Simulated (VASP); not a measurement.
Set up this calculation in VASP 6.6.1, as the native input.

```
Task                : relaxation of cell and atoms
Functional          : PBE
Potentials or basis : VASP PAW PBE potentials, recommended
Cutoff              : 600 eV
k mesh              : 8 × 8 × 8
Occupations         : gaussian, width 0.1 eV
Spin                : no spin polarisation
Dipole correction   : no
Potential folders   : Y Y_sv, Hf Hf_pv, F F
```

The structure of YHfF3 lies in POSCAR:

```
YHfF3
1.0
    4.4347293659      0.0000000000      0.0000000000
    0.0000000000      4.4347293659      0.0000000000
    0.0000000000      0.0000000000      4.4347293659
Y Hf F
1 1 3
Direct
    0.5000000000      0.5000000000      0.5000000000
    0.0000000000      0.0000000000      0.0000000000
    0.5000000000      0.0000000000      0.0000000000
    0.0000000000      0.5000000000      0.0000000000
    0.0000000000      0.0000000000      0.5000000000
```

These files were run (other wordings do the same):

INCAR

```
PREC = Accurate ; ENCUT = 600
EDIFF = 1E-6 ; ISMEAR = 0
SIGMA = 0.1 ; LREAL = F
LASPH = T ; NELM = 80
ALGO = Fast ; ISIF = 3
LWAVE = F ; LCHARG = F
GGA = PE ; IBRION = 2
NSW = 100 ; EDIFFG = -0.01
```

KPOINTS

```
regular mesh
0
Gamma
  8 8 8
```

Potentials or basis: VASP PAW PBE potentials, recommended.

The run is started by

```sh
$ cat potpaw_PBE.64/Y_sv/POTCAR potpaw_PBE.64/Hf_pv/POTCAR potpaw_PBE.64/F/POTCAR > POTCAR
$ mpirun -np 1 vasp_std > vasp.out
```

It gave:

* Relaxed volume: 16.99 Å³/atom
* Relaxed cell: a = 4.396 Å, b = 4.396 Å, c = 4.396 Å, α = 90.00°, β = 90.00°, γ = 90.00°
* Space group after relaxing: Pm-3m (No. 221)
* Energy gained by relaxing: 2.5 meV/atom
* Ionic steps: 3
* Pressure after relaxing: 0.0 GPa

Wall time 5.7 min on 1 thread of AMD EPYC 7R13 Processor (Zen 3) (shared host), peak memory 0.27 GiB.

A closer look at the VASP input:

There is a warning in the output of the VASP run above:

```
Your highest band is occupied at some k-points! Unless you are
performing a calculation for an insulator or semiconductor, without
unoccupied bands, you have included TOO FEW BANDS!! Please increase
the parameter NBANDS in file INCAR to ensure that the highest band
is unoccupied at all k-points. It is always recommended to include
a few unoccupied bands to accelerate the convergence of
molecular-dynamics runs (even for insulators or semiconductors),
since the presence of unoccupied bands improves wavefunction
prediction and helps to suppress 'band-crossings'.
```

With 25 bands the highest one wasn't always empty. A run without an empty band can't tell whether further states should be occupied, and if they should, its results are off.

So the calculation was run again with this line in the INCAR, all else as before:

```
NBANDS = 35
```

The warning no longer appears.

|  | first run | second run |
| --- | --- | --- |
| relaxed volume per atom (Å³) | 16.99 | 16.99 |
| relaxed length of the first cell vector (Å) | 4.396 | 4.396 |

Here the values hardly move, which could only be known by checking.

Both runs used VASP 6.6.1, the later one in a build with local bug fixes. The second took 251 s on one core of an Intel Xeon Platinum 8375C, on a shared host.
